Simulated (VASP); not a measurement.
# ZnSe (F-43m) in VASP: dielectric tensor with r2SCAN

Aim: the dielectric tensor of ZnSe with r2SCAN.

All numbers are computed with VASP 6.6.1; they aren't measurements. Logs are shortened: lines on timing, memory, paths and dates and some standing lists are left out, and cuts for length are marked.

**What was measured.**

“Alloy Disordering Effects on the Thermal Conductivity and Energy Gap Temperature Dependence of Cd1−xZnxSe Ternary Crystals Grown by the Bridgman Method”, 2023, pmc:10253836 reports, for a bulk crystal of ZnSe at 300 K: band gap 2.695 ± 0.003 eV (an exciton energy, a little under the gap).

From a printed reference work, textbook, for a bulk crystal of ZnSe: high-frequency dielectric constant 5.9.

The results are compared with them further down.

### 1 The structure

It takes space group F-43m (No. 216, cubic). Conventional cell: a = 5.640 Å, b = 5.640 Å, c = 5.640 Å, α = 90.00°, β = 90.00°, γ = 90.00°. Zn (site symmetry -43m) has 4 Se at 2.44 Å as nearest neighbours. Se (site symmetry -43m) has 4 Zn at 2.44 Å as nearest neighbours.

The cell is a database's computed one.

### 2 Dielectric tensor, r2SCAN

Input file INCAR:

```
PREC = Accurate ; ENCUT = 520
EDIFF = 1E-8 ; ISMEAR = 0
SIGMA = 0.02 ; LREAL = False
LASPH = True ; NELM = 80
ALGO = Normal ; ISIF = 2
LWAVE = False ; LCHARG = False
METAGGA = R2SCAN ; LMIXTAU = True
LCALCEPS = True
```

Input file KPOINTS:

```
regular mesh
0
Gamma
  8 8 8
```

Input file POSCAR:

```
ZnSe
1.0
    0.0000000000      2.8202400000      2.8202400000
    2.8202400000      0.0000000000      2.8202400000
    2.8202400000      2.8202400000      0.0000000000
Zn Se
1 1
Direct
    0.0000000000      0.0000000000      0.0000000000
    0.2500000000      0.2500000000      0.2500000000
```

Potentials or basis: VASP PAW PBE potentials, release 64 (Zn, Se).

Launch:

```console
$ cat potpaw_PBE.64/Zn/POTCAR potpaw_PBE.64/Se/POTCAR > POTCAR
$ mpirun -np 1 vasp_std > vasp.out
```

OUTCAR:

```text
PREC = Accurate
   ENCUT = 520
   EDIFF = 1E-8
   ISMEAR = 0
   LREAL = False
   LASPH = True
   NELM = 80
   ISIF = 2
   METAGGA = R2SCAN

 ion  position               nearest neighbor table
   1  0.000  0.000  0.000-   2 2.44   2 2.44   2 2.44   2 2.44
   2  0.250  0.250  0.250-   1 2.44   1 2.44   1 2.44   1 2.44

  LATTYP: Found a face centered cubic cell.
 ALAT       =     5.6404800000

  Lattice vectors:

 A1 = (   0.0000000000,   2.8202400000,   2.8202400000)
 A2 = (   2.8202400000,   0.0000000000,   2.8202400000)
 A3 = (   2.8202400000,   2.8202400000,   0.0000000000)

Analysis of symmetry for initial positions (statically):
=====================================================================
 Subroutine PRICEL returns:
 Original cell was already a primitive cell.

 Routine SETGRP: Setting up the symmetry group for a
 face centered cubic supercell.

 Subroutine GETGRP returns: Found 24 space group operations
 (whereof 24 operations were pure point group operations)
 out of a pool of 48 trial point group operations.

The static configuration has the point symmetry T_d .

Analysis of symmetry for dynamics (positions and initial velocities):
=====================================================================
 Subroutine PRICEL returns:
 Original cell was already a primitive cell.

 Routine SETGRP: Setting up the symmetry group for a
 face centered cubic supercell.

 Subroutine GETGRP returns: Found 24 space group operations
 (whereof 24 operations were pure point group operations)
 out of a pool of 48 trial point group operations.

The dynamic configuration has the point symmetry T_d .

 Subroutine INISYM returns: Found 24 space group operations
 (whereof 24 operations are pure point group operations),
 and found     1 'primitive' translations

----------------------------------------------------------------------------------------

                                     Primitive cell

  volume of cell :      44.8630

  direct lattice vectors                    reciprocal lattice vectors
     0.000000000  2.820240000  2.820240000    -0.177289876  0.177289876  0.177289876
     2.820240000  0.000000000  2.820240000     0.177289876 -0.177289876  0.177289876
     2.820240000  2.820240000  0.000000000     0.177289876  0.177289876 -0.177289876

  length of vectors
     3.988421657  3.988421657  3.988421657     0.307075073  0.307075073  0.307075073

  position of ions in fractional coordinates (direct lattice)
     0.000000000  0.000000000  0.000000000
     0.250000000  0.250000000  0.250000000

  ion indices of the primitive-cell ions
   primitive index   ion index
                 1           1
                 2           2

----------------------------------------------------------------------------------------

 KPOINTS: regular mesh

Automatic generation of k-mesh.
 Grid dimensions read from file:
 generate k-points for:    8    8    8

 Generating k-lattice:

  Cartesian coordinates                     Fractional coordinates (reciprocal lattice)
    -0.022161235  0.022161235  0.022161235     0.125000000  0.000000000  0.000000000
     0.022161235 -0.022161235  0.022161235     0.000000000  0.125000000  0.000000000
     0.022161235  0.022161235 -0.022161235     0.000000000  0.000000000  0.125000000

  Length of vectors
     0.038384384  0.038384384  0.038384384

  Shift w.r.t. Gamma in fractional coordinates (k-lattice)
     0.000000000  0.000000000  0.000000000

 Subroutine IBZKPT returns following result:
 ===========================================

 Found     29 irreducible k-points:

 Following reciprocal coordinates:
[... 34 lines left out ...]
 SYSTEM =  unknown system
   PREC   = accura    normal or accurate (medium, high low for compatibility)
   ISTART =      0    job   : 0-new  1-cont  2-samecut
   ICHARG =      2    charge: 1-file 2-atom 10-const
   ISPIN  =      1    spin polarized calculation?
   LNONCOLLINEAR =      F non collinear calculations
   LSORBIT =      F    spin-orbit coupling
   LASPH  =      T    aspherical Exc in radial PAW
   ENCUT  =  520.0 eV  38.22 Ry    6.18 a.u.   7.42  7.42  7.42*2*pi/ulx,y,z
   NELM   =     80;   NELMIN=  2; NELMDL= -5     # of ELM steps
   EDIFF  = 0.1E-07   stopping-criterion for ELM
   LREAL  =      F    real-space projection
   EDIFFG = 0.1E-06   stopping-criterion for IOM
   NSW    =      0    number of steps for IOM
   IBRION =     -1    ionic relax: 0-MD 1-quasi-New 2-CG
   NFREE  =      0    steps in history (QN), initial steepest desc. (CG)
   ISIF   =      2    stress and relaxation
   ISYM   =      2    0-nonsym 1-usesym 2-fastsym
   POTIM  = 0.5000    time-step for ionic-motion
   TEBEG  =    0.0;   TEEND  =   0.0 temperature during run
   PSTRESS=    0.0 pullay stress
   NELECT =      18.0000    total number of electrons
   NUPDOWN=      -1.0000    fix difference up-down
   EMIN   =  10.00;   EMAX   =-10.00  energy-range for DOS
   EFERMI =   0.00;   METHOD = LEGACY
   ISMEAR =     0;   SIGMA  =   0.02  broadening in eV -4-tet -1-fermi 0-gaus
   EFERMI_NEDOS =   21; number of points for ismear=-14 and -15
   IALGO  =     38    algorithm
   IMIX   =      4    mixing-type and parameters
     AMIX     =   0.40;   BMIX     =  1.00
     AMIX_MAG =   1.60;   BMIX_MAG =  1.00
  volume/ion in A,a.u.               =      22.43       151.38
  Fermi-wavevector in a.u.,A,eV,Ry     =   1.207451  2.281752 19.836457  1.457938
  Thomas-Fermi vector in A             =   2.343089
   LORBIT       =      0    0 simple, 1 ext, 2 COOP (PROOUT), +10 PAW based schemes
   METAGGA = R2SCAN    functional components
   LHFCALC =     F    Hartree Fock is set to
   AEXX    =    0.0000 exact exchange contribution
   IVDW    =     0    specifies the selected vdW correction
   LEPSILON=     F    determine dielectric tensor
   LRPA    =     F    only Hartree local field effects (RPA)
   LRPA       =     F
 non-spin polarized calculation
 Gauss-broadening in eV      SIGMA  =   0.02
  energy-cutoff  :      520.00
  volume of cell :       44.86
 maximum number of plane-waves:      1243
 NGX is ok and might be reduce to    30
   NGX = 15   NGY = 15   NGZ = 15

 number of electron      18.0000001 magnetization

 Free energy of the ion-electron system (eV)
  ---------------------------------------------------
  ext. energy  EPLUGINS =         0.00000000
  ---------------------------------------------------
  free energy    TOTEN  =       -24.90755283 eV

  energy without entropy =      -24.90755283  energy(sigma->0) =      -24.90755283

 E-fermi :   1.5129     XC(G=0):  -9.9904

 val. band max:        1.4236950681   @ k =   0.0000   0.0000   0.0000
 cond. band min:   10000.0000000000   @ k =   0.0000   0.0000   0.0000
 fundamental gap:   9998.5763049319
 Fermi energy:         1.5128897303

 k-point     1 :       0.0000    0.0000    0.0000
  band No.  band energies     occupation
      1     -12.3871      2.00000
      2      -5.3238      2.00000
      3      -5.3232      2.00000
      4      -5.3227      2.00000
      5      -4.9013      2.00000
      6      -4.9013      2.00000
      7       1.4233      2.00000
      8       1.4235      2.00000
      9       1.4237      2.00000
     10   10000.0000      0.00000
     11   10000.0000      0.00000
     12   10000.0000      0.00000
     13   10000.0000      0.00000
[... 354 lines left out ...]
  band No.  band energies     occupation
      1     -11.4059      2.00000
      2      -5.2055      2.00000
      3      -5.1665      2.00000
      4      -4.9387      2.00000
      5      -4.8953      2.00000
      6      -4.6886      2.00000
      7      -3.6095      2.00000
      8      -1.0558      2.00000
      9      -0.1013      2.00000
     10   10000.0000      0.00000
     11   10000.0000      0.00000
     12   10000.0000      0.00000
     13   10000.0000      0.00000

 [... further k-points ...]

------------------------ aborting loop because EDIFF is reached ----------------------------------------

            Ionic dipole moment: p[ion]=(     8.46072     8.46072     8.46072 ) |e| Angst

 Total electronic dipole moment: p[elc]=(     0.00651     0.00651     0.01963 ) |e| Angst

 MACROSCOPIC STATIC DIELECTRIC TENSOR (including local field effects)
 ------------------------------------------------------
           6.295319     0.000000     0.000000
           0.000000     6.295319     0.000000
           0.000000    -0.000000     6.295319
 ------------------------------------------------------

 PIEZOELECTRIC TENSOR (including local field effects) (e Angst)
          XX          YY          ZZ          XY          YZ          ZX
  --------------------------------------------------------------------------------
  x    -0.00000    -0.00000    -0.00000    -0.00000    -1.88899     0.00000
  y     0.00000     0.00000     0.00000     0.00000     0.00000    -1.88899
  z     0.00000     0.00000     0.00000    -1.88899    -0.00000    -0.00000

 PIEZOELECTRIC TENSOR (including local field effects) (C/m^2)
          XX          YY          ZZ          XY          YZ          ZX
  --------------------------------------------------------------------------------
  x    -0.00000    -0.00000    -0.00000    -0.00000    -0.67461     0.00000
  y     0.00000     0.00000     0.00000     0.00000     0.00000    -0.67461
  z     0.00000     0.00000     0.00000    -0.67461    -0.00000    -0.00000

 BORN EFFECTIVE CHARGES (including local field effects) (in |e|, cummulative output)
 ---------------------------------------------------------------------------------
 ion    1
    1     2.03187     0.00000    -0.00000
    2     0.00000     2.03187     0.00000
    3    -0.00000     0.00000     2.03187
 ion    2
    1    -2.03187     0.00000     0.00000
    2     0.00000    -2.03187     0.00000
    3    -0.00000     0.00000    -2.03187

  FORCE on cell =-STRESS in cart. coord.  units (eV):
  Direction    XX          YY          ZZ          XY          YZ          ZX
  --------------------------------------------------------------------------------------
  -------------------------------------------------------------------------------------
  Total        0.2785890      0.2785890      0.2785890      0.0000000      0.0000000      0.0000000
  in kB        9.9491588      9.9491588      9.9491588      0.0000000      0.0000000      0.0000000
  external PRESSURE =       9.9491588 kB  Pullay stress =       0.0000000 kB

 VOLUME and BASIS-vectors are now :
 -----------------------------------------------------------------------------
  energy-cutoff  :      520.00
  volume of cell :       44.86
      direct lattice vectors                 reciprocal lattice vectors
     0.000000000  2.820240000  2.820240000    -0.177289876  0.177289876  0.177289876
     2.820240000  0.000000000  2.820240000     0.177289876 -0.177289876  0.177289876
     2.820240000  2.820240000  0.000000000     0.177289876  0.177289876 -0.177289876

 POSITION                                       TOTAL-FORCE (eV/Angst)
 -----------------------------------------------------------------------------------
      0.00000      0.00000      0.00000        -0.000000     -0.000000     -0.000000
      1.41012      1.41012      1.41012         0.000000      0.000000      0.000000
 -----------------------------------------------------------------------------------
    total drift:                                0.000025      0.000025      0.000025

  FREE ENERGIE OF THE ION-ELECTRON SYSTEM (eV)
  ---------------------------------------------------
  free  energy   TOTEN  =       -24.9075528265 eV

  energy  without entropy=      -24.9075528265  energy(sigma->0) =      -24.90755283
```

It took 60 min on 1 thread of Intel Xeon Platinum 8488C (Sapphire Rapids), shared host; peak memory 0.51 GiB.

What came out:

```
Band gap on the k mesh                  : 1.93 eV, direct
Electronic dielectric tensor (diagonal) : 6.30
Born charges (mean of the diagonal)     : Zn +2.03; Se -2.03 e
```

Electronic dielectric tensor:
```
6.30 0.00 0.00
0.00 6.30 0.00
0.00 0.00 6.30
```

Born effective charge tensors (e):
atom 1, Zn
```
2.03 0.00 0.00
0.00 2.03 0.00
0.00 0.00 2.03
```
atom 2, Se
```
-2.03  0.00  0.00
 0.00 -2.03  0.00
 0.00  0.00 -2.03
```

Dipole moments of the cell (e·Å, modulo the quantum; the electronic one includes what the last applied field induces): ionic 8.461, 8.461, 8.461; electronic 0.007, 0.007, 0.020

Caveat: the PAW data sets were made with another functional, which shifts forces and pressure a little.

### 3 How close it comes

Step 2. Against the measured gap of ZnSe, 2.695 eV (an exciton energy, a little under the gap; 300 K; “Alloy Disordering Effects on the Thermal Conductivity and Energy Gap Temperature Dependence of Cd1−xZnxSe Ternary Crystals Grown by the Bridgman Method”, 2023, pmc:10253836), the calculated 1.93 eV is off by -0.76 eV. Spin-orbit coupling on Se is left out. The value is that of r2SCAN, without temperature or zero-point motion. The cell is a database's relaxed one, not the measured one, which moves gaps too. Against the measured high-frequency dielectric constant of ZnSe, 5.9 (a printed reference work, textbook), the calculated 6.30 is off by +6.7 %.

Where the log of VASP gives a gap of about 10000 eV, its empty bands hold a placeholder energy. The results here don't use that gap.

Refining the calculation:

There is a warning in the output of the VASP run above:

```
One or more components of EFIELD_PEAD are too large for comfort. In
all probability, you are too near to the onset of Zener tunneling.
Possible SOLUTIONS:
) Choose a smaller electric field.
) Use a less dense grid of k-points.
```

The finite field is too strong for this gap and k mesh. Near the onset of Zener tunnelling the polarised state is no longer stable, and the response needn't be linear. A weaker field also needs a tight EDIFF, as the signal shrinks with it.

The run was repeated with this line in the INCAR, and nothing else changed:

```
EFIELD_PEAD = 0.002 0.002 0.002
```

The warning no longer appears.

|  | first run | second run |
| --- | --- | --- |
| electronic dielectric constant, mean of the diagonal | 6.30 | 6.33 |
| largest Born charge in size, mean of the diagonal (e) | 2.03 | 2.09 |

With the change the largest Born charge rises by 0.06 e. The weaker field's signal is nearer the noise of the electronic convergence, so the difference is a guide to the uncertainty rather than a correction.

Both runs used VASP 6.6.1, the later one in a build with local bug fixes that don't change this comparison. The second took 49 min on one core of an Intel Xeon Platinum 8375C, on a shared host.
